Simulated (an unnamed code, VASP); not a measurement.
# MnSe: VASP beside the unnamed code, part 2 of 2

Wanted: the spread between two codes on one cell, functional and k mesh.  Valence electrons are named where the data sets of a main pair hold unlike numbers.

VASP 6.6.1 and the unnamed code.

So far: The structure; VASP: relaxation of cell and atoms, r2SCAN.

The database entry behind the starting cell differs from later determinations by our own check (about 0.4 % short), so it need not match the best structure at ambient conditions.

## Step 3: unnamed code: relaxation of cell and atoms, r2SCAN

Level of this step: the unnamed code beside VASP: Kohn-Sham DFT, plane waves, r2SCAN (unnamed code).

The unnamed code runs on its default PAW (the set named soft_2) files.

The same cell, functional, mesh and smearing now go to the unnamed code, which takes its cutoff from its data sets.

Contents of input.yaml:

```yaml
crystal:
  lattice:
    - [0.0, 2.72, 2.72]
    - [2.72, 0.0, 2.72]
    - [2.72, 2.72, 0.0]
  atoms:
    - { symbol: Mn, position: [0.0, 0.0, 0.0], spin: 4.0 }
    - { symbol: Se, position: [0.5, 0.5, 0.5] }
hamiltonian:
  xc: r2scan
  pseudopotentials: { kind: paw }
magnetization:
  spin_polarized: true
kpoints:
  mp_grid: { grid: [7, 7, 7] }
scf:
  occupations: { method: fermi_dirac, width: 0.05 }
relax:
  f_tol: 0.01
  max_steps: 60
  cell: { stress_tol: 0.05 }
output:
  forces: true
  stress: true
```

On the command line:

```console
$ dft run input.yaml --threads 4 --pin off --max-ram 9216MiB --backend cpu --events-out ev --progress --plain --runs-dir out
```

Numbers of over 12 decimals in the logs are rounded to 6 here.

Output:

```text
Engine: dft, aarch64-unknown-linux-gnu
Pseudopotentials: kind: paw
Pseudopotential: Mn, paw, valence charge 15, recommended cutoff 500 eV (meta_gga), Mn.paw
Pseudopotential: Se, paw, valence charge 16, recommended cutoff 500 eV (meta_gga), Se.paw
Functional definition: r2SCAN
  parameter k0 = 0.174
  parameter k1 = 0.065
  parameter a1 = 4.9479
  exchange = r2scan_x(k0 = k0, k1 = k1, a1 = a1)
  correlation = r2scan_c
Crystal: 2 atoms, lattice volume = 40.247 Å³
Basis set: ecut = 500 eV, 965 PW (Γ), exchange–correlation on 120×120×120 points (64 copies of the dense FFT grid, shifted against one another)
Bands: 22, of which v1, the nominal top of the filled ones, is band 16 counted from 1 (15 counted from 0)
Symmetry: 48 space group operations
Space group: Fm-3m (ITA 225), of the structure as read, at distance tolerance 3.4e-5 Å
Magnetic group: BNS 225.116 (UNI 1618), of the structure as read, at distance tolerance 3.4e-5 Å
k-points: 20 of 343
Non-local potential: Mn, projectors of the file, l = 0: 3, l = 1: 2, l = 2: 3, l = 3: 1
Non-local potential: Se, projectors of the file, l = 0: 2, l = 1: 2, l = 2: 3, l = 3: 1
PAW form: soft (Blöchl's): semilocal exchange-correlation on the pseudo side does not see the compensation charge
PAW frozen core: Mn, regenerated for the run's functional (the file was generated under x = pbe(κ = 0.804, μ = 0.219515), c = pbe(β = 0.066725))
PAW frozen core: Se, regenerated for the run's functional (the file was generated under x = pbe(κ = 0.804, μ = 0.219515), c = pbe(β = 0.066725))
PAW one-centre angular grid: Mn, 590 points (default); XC on 160 Gauss nodes
PAW one-centre angular grid: Se, 590 points (default); XC on 160 Gauss nodes
Initial density: superposition of atomic densities (chi_scale 0.1, normalization cell, long waves kept (reshape's long-wave potential 0.00 eV rms))
Starting moments: Σ|m| = 4 μB on 1 of 2 sites
Initial wavefunctions: pseudopotential atomic-orbital guess
Functional: x = r2scan, c = r2scan; τ floored in thin density (d = 2e-4 eV/Å³)
SCF iter   1: F=—  HF=-9384.197874 eV  |F-HF|=—  |Δ(HF+E_count)|=         —  Δρ=1.06e-1 (↑1.06e-1 ↓3.37e-2)  dr2=7.35e0  dr2_τ=1.57e-2  dr2_m=5.78e-1  M=4.417 μB ∫|m|=4.421 μB  β_m=1.00  ethr=3.10e-3  ⟨swp⟩=4.8  Hψ=3518  notcnv=0
Mixer restart at iter 1: flushing history
preconditioner: auto → Kerker (q_TF=auto, 2.612 Å⁻¹)  [metal: Δε(μ)=0.074 eV  Ē_g=9.722 eV  σ=0.050 eV  W_gap=0.32  n_scr=14 (ndim 8)  ℏωp=21.1 eV  f_vac=0.000  D(μ)=1.40/eV (n_scr^D=14)]
spin=Collinear: Kerker preconditioning applied to the charge; magnetization (m = ρ↑ − ρ↓) channel mixes plain (no charge-response kernel on spin).
SCF iter   2: F=—  HF=-9383.629624 eV  |F-HF|=—  |Δ(HF+E_count)|=   5.68e-1  Δρ=3.49e-2 (↑3.49e-2 ↓2.95e-2)  dr2=1.92e0  dr2_τ=1.93e-2  dr2_m=9.45e-3  M=4.643 μB ∫|m|=4.650 μB  β_m=1.00  ethr=3.10e-3  ⟨swp⟩=2.9  Hψ=2178  notcnv=0  defer=13  κ⁻¹=1.0e0(r=1)
SCF iter   3: F=—  HF=-9383.680032 eV  |F-HF|=—  |Δ(HF+E_count)|=   5.04e-2  Δρ=1.15e-2 (↑1.15e-2 ↓1.13e-2)  dr2=2.05e-1  dr2_τ=8.66e-4  dr2_m=9.83e-4  M=4.817 μB ∫|m|=4.826 μB  β_m=1.00  ethr=3.10e-3  ⟨swp⟩=2.4  Hψ=1576  notcnv=0  defer=13  κ⁻¹=4.4e-2(r=2)
SCF iter   4: F=—  HF=-9383.678711 eV  |F-HF|=—  |Δ(HF+E_count)|=         —  Δρ=8.25e-3 (↑7.32e-3 ↓8.25e-3)  dr2=6.88e-2  dr2_τ=1.03e-3  dr2_m=2.08e-3  M=4.895 μB ∫|m|=4.904 μB  β_m=1.00  ethr=6.61e-4  ⟨swp⟩=2.3  Hψ=1726  notcnv=0  defer=25
Mixer restart at iter 4: flushing history
SCF iter   5: F=—  HF=-9383.710631 eV  |F-HF|=—  |Δ(HF+E_count)|=   3.19e-2  Δρ=6.27e-3 (↑5.66e-3 ↓6.27e-3)  dr2=3.57e-2  dr2_τ=4.27e-4  dr2_m=9.92e-4  M=4.924 μB ∫|m|=4.933 μB  β_m=1.00  ethr=2.22e-4  ⟨swp⟩=2.0  Hψ=1141  notcnv=0  defer=25  κ⁻¹=1.0e0(r=1)
SCF iter   6: F=—  HF=-9383.792235 eV  |F-HF|=—  |Δ(HF+E_count)|=   8.16e-2  Δρ=2.85e-3 (↑2.82e-3 ↓2.85e-3)  dr2=9.10e-3  dr2_τ=4.52e-5  dr2_m=2.90e-5  M=4.963 μB ∫|m|=4.971 μB  β_m=1.00  ethr=1.15e-4  ⟨swp⟩=2.5  Hψ=1578  notcnv=0  defer=25  κ⁻¹=8.7e-3(r=2)
SCF iter   7: F=—  HF=-9383.816796 eV  |F-HF|=—  |Δ(HF+E_count)|=   2.46e-2  Δρ=2.81e-3 (↑1.97e-3 ↓2.81e-3)  dr2=6.85e-3  dr2_τ=5.09e-5  dr2_m=3.34e-4  M=4.965 μB ∫|m|=4.973 μB  β_m=1.00  ethr=2.93e-5  ⟨swp⟩=2.0  Hψ=1336  notcnv=0  defer=25  κ⁻¹=8.6e-3(r=3)
SCF iter   8: F=—  HF=-9383.829407 eV  |F-HF|=—  |Δ(HF+E_count)|=   1.26e-2  Δρ=2.16e-3 (↑1.36e-3 ↓2.16e-3)  dr2=3.30e-3  dr2_τ=4.12e-5  dr2_m=4.14e-4  M=4.967 μB ∫|m|=4.975 μB  β_m=1.00  ethr=2.21e-5  ⟨swp⟩=2.5  Hψ=1379  notcnv=0  defer=25  κ⁻¹=5.4e-3(r=4)
SCF iter   9: F=—  HF=-9383.830361 eV  |F-HF|=—  |Δ(HF+E_count)|=   9.54e-4  Δρ=8.41e-4 (↑8.41e-4 ↓7.30e-4)  dr2=4.90e-4  dr2_τ=7.30e-6  dr2_m=9.35e-6  M=4.973 μB ∫|m|=4.980 μB  β_m=1.00  ethr=1.06e-5  ⟨swp⟩=2.0  Hψ=1410  notcnv=0  defer=25  κ⁻¹=3.2e-4(r=5)
SCF iter  10: F=—  HF=-9383.830728 eV  |F-HF|=—  |Δ(HF+E_count)|=   3.67e-4  Δρ=7.40e-4 (↑7.40e-4 ↓6.29e-4)  dr2=3.74e-4  dr2_τ=5.77e-6  dr2_m=5.28e-6  M=4.973 μB ∫|m|=4.980 μB  β_m=1.00  ethr=1.58e-6  ⟨swp⟩=1.0  Hψ=984  notcnv=0  defer=25  κ⁻¹=8.3e-5(r=6)
SCF iter  11: F=—  HF=-9383.832051 eV  |F-HF|=—  |Δ(HF+E_count)|=   1.32e-3  Δρ=1.79e-4 (↑1.79e-4 ↓1.46e-4)  dr2=1.99e-5  dr2_τ=4.86e-7  dr2_m=3.08e-6  M=4.971 μB ∫|m|=4.978 μB  β_m=1.00  ethr=1.21e-6  ⟨swp⟩=2.0  Hψ=1312  notcnv=0  defer=25  κ⁻¹=5.4e-6(r=7)
SCF iter  12: F=—  HF=-9383.832168 eV  |F-HF|=—  |Δ(HF+E_count)|=   1.17e-4  Δρ=1.18e-4 (↑1.18e-4 ↓7.60e-5)  dr2=7.42e-6  dr2_τ=6.50e-8  dr2_m=5.49e-7  M=4.971 μB ∫|m|=4.978 μB  β_m=1.00  ethr=6.42e-8  ⟨swp⟩=2.0  Hψ=1517  notcnv=0  defer=25  κ⁻¹=5.3e-6(r=8)
SCF iter  13: F=—  HF=-9383.832181 eV  |F-HF|=—  |Δ(HF+E_count)|=   1.25e-5  Δρ=6.88e-5 (↑6.88e-5 ↓6.33e-5)  dr2=3.37e-6  dr2_τ=3.04e-8  dr2_m=2.17e-7  M=4.971 μB ∫|m|=4.978 μB  β_m=1.00  ethr=2.39e-8  ⟨swp⟩=2.4  Hψ=1377  notcnv=0  defer=25  κ⁻¹=5.1e-6(r=8)
SCF iter  14: F=—  HF=-9383.832206 eV  |F-HF|=—  |Δ(HF+E_count)|=   2.57e-5  Δρ=2.74e-5 (↑1.96e-5 ↓2.74e-5)  dr2=4.03e-7  dr2_τ=1.14e-8  dr2_m=1.95e-8  M=4.970 μB ∫|m|=4.978 μB  β_m=1.00  ethr=1.09e-8  ⟨swp⟩=2.0  Hψ=1501  notcnv=0  defer=25  κ⁻¹=1.1e-5(r=8)
SCF iter  15: F=—  HF=-9383.832207 eV  |F-HF|=—  |Δ(HF+E_count)|=   4.57e-7  Δρ=1.94e-5 (↑1.94e-5 ↓1.65e-5)  dr2=1.80e-7  dr2_τ=6.09e-9  dr2_m=7.95e-9  M=4.970 μB ∫|m|=4.978 μB  β_m=1.00  ethr=1.30e-9  ⟨swp⟩=1.9  Hψ=1059  notcnv=0  defer=25  κ⁻¹=3.5e-6(r=8)
SCF iter  16: F=—  HF=-9383.832208 eV  |F-HF|=—  |Δ(HF+E_count)|=   1.28e-6  Δρ=5.66e-6 (↑5.66e-6 ↓3.65e-6)  dr2=9.61e-9  dr2_τ=3.40e-10  dr2_m=2.75e-9  M=4.970 μB ∫|m|=4.978 μB  β_m=1.00  ethr=5.81e-10  ⟨swp⟩=2.0  Hψ=1503  notcnv=0  defer=25  κ⁻¹=2.1e-6(r=8)
SCF iter  17: F=-9383.832208 eV  HF=-9383.832208 eV  |F-HF|=1.77e-8  |Δ(HF+E_count)|=   1.29e-8  Δρ=4.51e-6 (↑4.51e-6 ↓2.41e-6)  dr2=1.25e-8  dr2_τ=1.49e-10  dr2_m=6.08e-10  M=4.970 μB ∫|m|=4.978 μB  ethr=3.10e-11  ⟨swp⟩=1.9  Hψ=2578  notcnv=0
SCF 1 converged in 17 iterations: F = -9383.832208 eV  dr2 = 1.25e-8
  greatest PAW one-centre occupation: 1.005 electrons in one spin orbital (limit 2), on the Mn atom at site 0 (counted from 0), in its partial waves of l = 1
relax step   1: F+E_penalty+E_count = -9383.83220820 eV  Δ(F+E_penalty+E_count) = +0.000e0 eV  max|allowed force component| = 8.809e-30 eV/Å  Δτ_max = 0.0000 Å  P = +0.979 GPa  Ω = 40.247 Å³  (17 SCF iters, dr2 threshold 1.00e-7 eV, accepted)
[...]
relax step   2: F+E_penalty+E_count = -9383.83349710 eV  Δ(F+E_penalty+E_count) = -1.289e-3 eV  max|allowed force component| = 2.682e-29 eV/Å  Δτ_max = 0.0000 Å  P = -0.249 GPa  Ω = 40.978 Å³  energy of the carried Pulay correction = -3.168e-4 eV  (9 SCF iters, dr2 threshold 2.00e-7 eV, accepted)
[...]
relax step   3: F+E_penalty+E_count = -9383.83368191 eV  Δ(F+E_penalty+E_count) = -1.848e-4 eV  max|allowed force component| = 4.635e-30 eV/Å  Δτ_max = 0.0000 Å  P = -0.007 GPa  Ω = 40.828 Å³  energy of the carried Pulay correction = -2.522e-4 eV  (7 SCF iters, dr2 threshold 1.55e-7 eV, accepted)
[...]
relax step   4: F+E_penalty+E_count = -9383.83393461 eV  Δ(F+E_penalty+E_count) = -2.527e-4 eV  max|allowed force component| = 9.335e-30 eV/Å  Δτ_max = 0.0000 Å  P = -0.003 GPa  Ω = 40.828 Å³  stress off target by 3.14e-3 GPa  SCF on the basis re-selected at this cell (its energy is not comparable with the rows above)  (11 SCF iters)
basis re-selected at this cell: Δ(F+E_penalty+E_count) = -2.527e-4 eV, ΔP = +0.004 GPa vs the last step (what re-selecting the basis moved, of the pressure what is left beyond the Pulay correction that the steps carried, after the strain that the cell walked since its last selection, with what the two solves' SCF thresholds leave and, on support functions, any second-order correction that the steps lacked; it is no m [...]
SCF converged after 11 iterations
Stability not checked: this state was not tested for a lower state beside it, because the mixer in use, unlike msr1, does not test its closes by its own steps (another_mixer; see scf.mixing.algorithm and scf.lower_state_search)
Magnetization: 4.9805 μB (17.9902 up, 13.0098 down)
Absolute magnetization: 4.9808 μB (∫|ρ↑−ρ↓|, with the PAW one-centre terms)
Spin contamination: 0.0167 ħ² per cell (⟨S²⟩ above its minimum at these occupations)
Per-site moments (μB) at R_I (Å): [(4.523177, 1.127370), (0.141870, 1.127370)]
Free energy (F): -9383.833935 eV
Harris-Foulkes:  -9383.833935 eV  (|F-HF|=1.82e-12)
Internal energy: -9383.831647 eV  (E = F + TS)
E sigma→0 (E₀):  -9383.832791 eV
Entropy (-TS):   -0.002288 eV (-1.144 meV/atom)
Fermi energy:    10.933847 eV
--- Per-component energies (eV) ---
  E_band       = -684.582706
  E_kinetic    = 417.892092
  E_local      = -4438.909188  (includes V_loc(G=0)·N_el)
  E_nonlocal   = -339.602717
  E_hartree    = 2022.131297
  E_xc         = -205.436140
  E_vxc        = -262.956931  (∫ρ·V_xc dr)
  E_paw        = -3244.042099  (= ΣΔE_a)
  E_vpaw       = -121.082202  (= ΣTr[D̂ρ^β])
  E_aug_tail   = -0.000214  (compensation charges beyond the density's cutoff)
  E_vtau       = 15.813899  (kinetic-family band-sum trace: ∫τ·v_τ [+ j·A + Jᵃ·Aᵃ] dr)
  E_ewald      = -3593.816864
  E_core_change = -2.047813  (= ΣΔE_core)
  E_smearing   = -0.002288  (= −TS)
  E_closure    = -0.000000  (closes the sum)
  Σ components = -9383.833935   (vs F -9383.833935, Δ=0.00e0)
--- Forces (eV/Å), atoms counted from 1 ---
  atom   1  Mn    -0.00000000     0.00000000     0.00000000
  atom   2  Se     0.00000000    -0.00000000     0.00000000
  max |Σ_I F_I| component: 1.71e-29 eV/Å
--- Stress (GPa, compression-positive) ---
       -0.003144      -0.000000      -0.000000
       -0.000000      -0.003144      -0.000000
       -0.000000      -0.000000      -0.003144
  P = ⅓ Tr σ = -0.0031 GPa (-0.031 kbar)
--- Relaxed structure (3 steps of the walk, 3 accepted, 1 SCFs on fresh bases) ---
  F+E_penalty+E_count = -9383.83393461 eV   max|allowed force component| = 9.335e-30 eV/Å   (the final SCF, on the basis selected at the relaxed cell)
  cell:  # Å, volume = 40.8279 Å³
    - [0, 2.733017, 2.733017]
    - [2.733017, 0, 2.733017]
    - [2.733017, 2.733017, 0]
  atoms:
    - { symbol: Mn, position: [0, 0, 0] }
    - { symbol: Se, position: [0.5, 0.5, 0.5] }
```

Wall time 8 s (4 threads of Arm Neoverse V1, shared host); peak memory 0.48 GiB.

## Step 4: Comparison

Known differences besides the potentials themselves: VASP keeps PBE cores, the unnamed code makes them for the functional; both relaxations stop at a tolerance, which leaves soft axes loose, and VASP keeps its plane-wave basis; the data sets hold 31 valence electrons in the unnamed code (on its default PAW (the set named soft_2) files) and 19 in VASP; the cutoff is 500 eV in the unnamed code and 520 eV in VASP; the unnamed code adds a Pulay correction to the stress that steers its cell, VASP none; site moments are counted in spheres of each program's own size. Total energies have different zeros and are not compared.

Compared:

```tsv
quantity	unnamed code	VASP	difference
volume (Å³)	40.83	40.89	-0.15 %
edge a after relaxation, in the typed setting (Å)	3.865	3.867	-0.05 %
total moment (μB)	4.98	4.98	0.00
moment on Mn1 (μB)	4.52	4.51	+0.01
moment on Se2 (μB)	0.14	0.12	+0.02
```

The walks stopped with 0.00 GPa left in the unnamed code and 0.01 GPa in VASP; each walk ends within a tolerance, so the volume difference is uncertain by about these residues over the bulk modulus, most in soft cells.

## Step 5: VASP: relaxation of cell and atoms, r2SCAN with rVV10

The relaxed volume is the usual yardstick between codes: in a stiff, nearly cubic crystal its relative difference is about their pressure difference at one cell divided by the bulk modulus.

Contents of INCAR:

```
SYSTEM = MnSe
PREC = Accurate
ENCUT = 520
EDIFF = 1E-06
NELM = 100
ISMEAR = -1
SIGMA = 0.05
LREAL = .FALSE.
ALGO = Normal
METAGGA = R2SCAN
LUSE_VDW = .TRUE.
IVDW_NL = 2
BPARAM = 11.95
CPARAM = 0.0093
LASPH = .TRUE.
NBANDS = 16
ISPIN = 2
MAGMOM = 4 0
LMAXMIX = 4
LORBIT = 11
LWAVE = .FALSE.
LCHARG = .FALSE.
KPAR = 2
IBRION = 2
NSW = 60
ISIF = 3
EDIFFG = -0.01
```

Contents of POSCAR:

```
MnSe
1.0
    0.0000000000      2.7200000000      2.7200000000
    2.7200000000      0.0000000000      2.7200000000
    2.7200000000      2.7200000000      0.0000000000
Mn Se
1 1
Direct
    0.0000000000      0.0000000000      0.0000000000
    0.5000000000      0.5000000000      0.5000000000
```

Contents of KPOINTS:

```
Automatic mesh
0
Gamma
7 7 7
0 0 0
```

The projector-augmented-wave data sets are Mn_pv and Se (PBE family, release 64).

On the command line:

```console
$ mpirun -np 2 vasp_std
```

Output:

```text
[banner, memory and clock lines left out]
running    2 mpi-ranks, on    1 nodes
[...]
|                                                                             |
|               ----> ADVICE to this user running VASP <----                  |
|                                                                             |
|     You have switched on vdW-DFT.                                           |
|     This routine was written and supplied by Jiri Klimes. We recommend      |
|     that you carefully read and cite the following publications:            |
|       J. Klimes, D.R. Bowler, A. Michelides                                 |
|          J. Phys.: Cond Matt. 22 022201 (2010)                              |
|       J. Klimes, D.R. Bowler, A. Michelides                                 |
|          Phys. Rev. B. 83, 195131 (2011)                                    |
|     and references therein.                                                 |
|                                                                             |

[...]
Total rVV10 correction in eV:      0.4886171    20.7309749
DAV:   5    -0.303585684293E+02    0.67643E-05   -0.47350E-05  1344   0.431E-02    0.230E-02
Total rVV10 correction in eV:      0.4885924    20.7309749
Total rVV10 correction in eV:      0.4885924    20.7309749
DAV:   6    -0.303585717595E+02   -0.33303E-05   -0.11782E-05  1416   0.450E-02    0.192E-02
Total rVV10 correction in eV:      0.4885610    20.7309749
Total rVV10 correction in eV:      0.4885610    20.7309749
DAV:   7    -0.303585770366E+02   -0.52770E-05   -0.36262E-06  1320   0.222E-02    0.226E-03
Total rVV10 correction in eV:      0.4885621    20.7309749
Total rVV10 correction in eV:      0.4885621    20.7309749
DAV:   8    -0.303585773127E+02   -0.27610E-06   -0.10176E-07   640   0.323E-03
Total rVV10 correction in eV:      0.4885634    20.7309749
Total rVV10 correction in eV:      0.4885634    20.7309749
Total rVV10 correction in eV:      0.4885629    20.7309749
Total rVV10 correction in eV:      0.4885629    20.7309749
   2 F= -.30358577E+02 E0= -.30357258E+02  d E =-.246220E-04  mag=     4.9705
 trial-energy change:   -0.000025  1 .order   -0.000059   -0.000153    0.000035
 step:   0.5420(harm=  0.8129)  dis= 0.00000  next Energy=   -30.358589 (dE=-0.360E-04)
 reached required accuracy - stopping structural energy minimisation
```

Hardware: 2 MPI ranks of Intel Xeon Platinum 8488C (Sapphire Rapids), shared host.

From OUTCAR (step 5):

```text
  Total       -0.0105766     -0.0105766     -0.0105766     -0.0000000     -0.0000000      0.0000000
  in kB       -0.4196385     -0.4196385     -0.4196385     -0.0000000     -0.0000000      0.0000000
  external PRESSURE =      -0.4196385 kB  Pullay stress =       0.0000000 kB

 POSITION                                       TOTAL-FORCE (eV/Angst)
 -----------------------------------------------------------------------------------
      2.72301      2.72301      5.44603         0.000000      0.000000      0.000000
      2.72301      2.72301      2.72301         0.000000      0.000000     -0.000000
 -----------------------------------------------------------------------------------
    total drift:                                0.000000      0.000000      0.000000

  FREE ENERGIE OF THE ION-ELECTRON SYSTEM (eV)
  ---------------------------------------------------
  free  energy   TOTEN  =       -30.3585773127 eV

  energy  without entropy=      -30.3559385563  energy(sigma->0) =      -30.35725793

 magnetization (x)
# of ion       s       p       d       tot
------------------------------------------
    1        0.057   0.040   4.400   4.497
    2        0.026   0.084   0.015   0.125
--------------------------------------------------
tot          0.083   0.125   4.415   4.622

[... 2 parts as in an earlier step ...]

[... 2 further parts left out ...]
[key lines of the parts left out:]
E-fermi :   5.6631
```

## Step 6: unnamed code: relaxation of cell and atoms, r2SCAN with rVV10

The same cell, functional, mesh and smearing now go to the unnamed code, which takes its cutoff from its data sets.

input.yaml: that of step 3 with these lines changed.

```diff
@@ -11,2 +11,3 @@
   pseudopotentials: { kind: paw }
+  dispersion: rvv10
 magnetization:
```

On the command line:

```console
$ dft run input.yaml --threads 4 --pin off --max-ram 9216MiB --backend cpu --events-out ev --progress --plain --runs-dir out
```

Output:

```text
[...]
Crystal: 2 atoms, lattice volume = 40.247 Å³
Basis set: ecut = 500 eV, 965 PW (Γ), exchange–correlation on 128×128×128 points (64 copies of the dense FFT grid, shifted against one another)
Bands: 22, of which v1, the nominal top of the filled ones, is band 16 counted from 1 (15 counted from 0)
Symmetry: 48 space group operations
[...]
-0.000000       0.030597      -0.000000
       -0.000000      -0.000000       0.030597
  P = ⅓ Tr σ = 0.0306 GPa (0.306 kbar)
--- Relaxed structure (2 steps of the walk, 2 accepted, 1 SCFs on fresh bases) ---
[...]
cell:  # Å, volume = 40.1821 Å³
    - [0, 2.718530, 2.718530]
    - [2.718530, 0, 2.718530]
    - [2.718530, 2.718530, 0]
  atoms:
    - { symbol: Mn, position: [0, 0, 0] }
    - { symbol: Se, position: [0.5, 0.5, 0.5] }
[key lines of the parts left out:]
SCF converged after 10 iterations
Magnetization: 4.9678 μB (17.9839 up, 13.0161 down)
Free energy (F): -9381.668607 eV
Fermi energy:    11.195883 eV
```

Run time: 8.5 s. Hardware: 4 threads; peak memory 0.53 GiB; 31 s of CPU time.

## Step 7: Comparison

What differs besides the data sets and the points named for the pairs above, as far as they apply: the data sets hold 31 valence electrons in the unnamed code (on its default PAW (the set named soft_2) files) and 19 in VASP. Total energies have different zeros and are not compared.

Compared:

```tsv
quantity	unnamed code	VASP	difference
volume (Å³)	40.18	40.38	-0.49 %
edge a after relaxation, in the typed setting (Å)	3.845	3.851	-0.16 %
total moment (μB)	4.97	4.97	0.00
moment on Mn1 (μB)	4.50	4.50	+0.01
moment on Se2 (μB)	0.14	0.12	+0.02
```

The walks stopped with 0.03 GPa left in the unnamed code and -0.04 GPa in VASP; each walk ends within a tolerance, so the volume difference is uncertain by about these residues over the bulk modulus, most in soft cells.

## Step 8: What came out

* difference in volume (relaxation of cell and atoms, r2SCAN): -0.15 %
* difference in volume (relaxation of cell and atoms, r2SCAN with rVV10): -0.49 %

The difference in volume is -0.49 % (relaxation of cell and atoms, r2SCAN with rVV10), within the 1.2 % picked in this series as the mark of a large difference, as far as the stopping tolerances let one tell. The data sets hold unlike numbers of valence electrons (31 in the unnamed code and 19 in VASP), so part of the differences may come from the potentials. How closely two codes agree says nothing of how well the functional describes the real material.

[Lines on the potential files, build, host, timing and source positions are cut from VASP's logs without a mark.]

[Logs are printed without paths, hosts, clocks, repeated set-up lines and the standing remarks that a program may print on its own settings, such as how far it seeks lower states.]

[Hosts, paths, dates, database ids (printed as entryN), source tags and the programs' standing remarks are cut or masked in the printed files.]

[VASP runs that did not converge can be left out without a line of their own.]
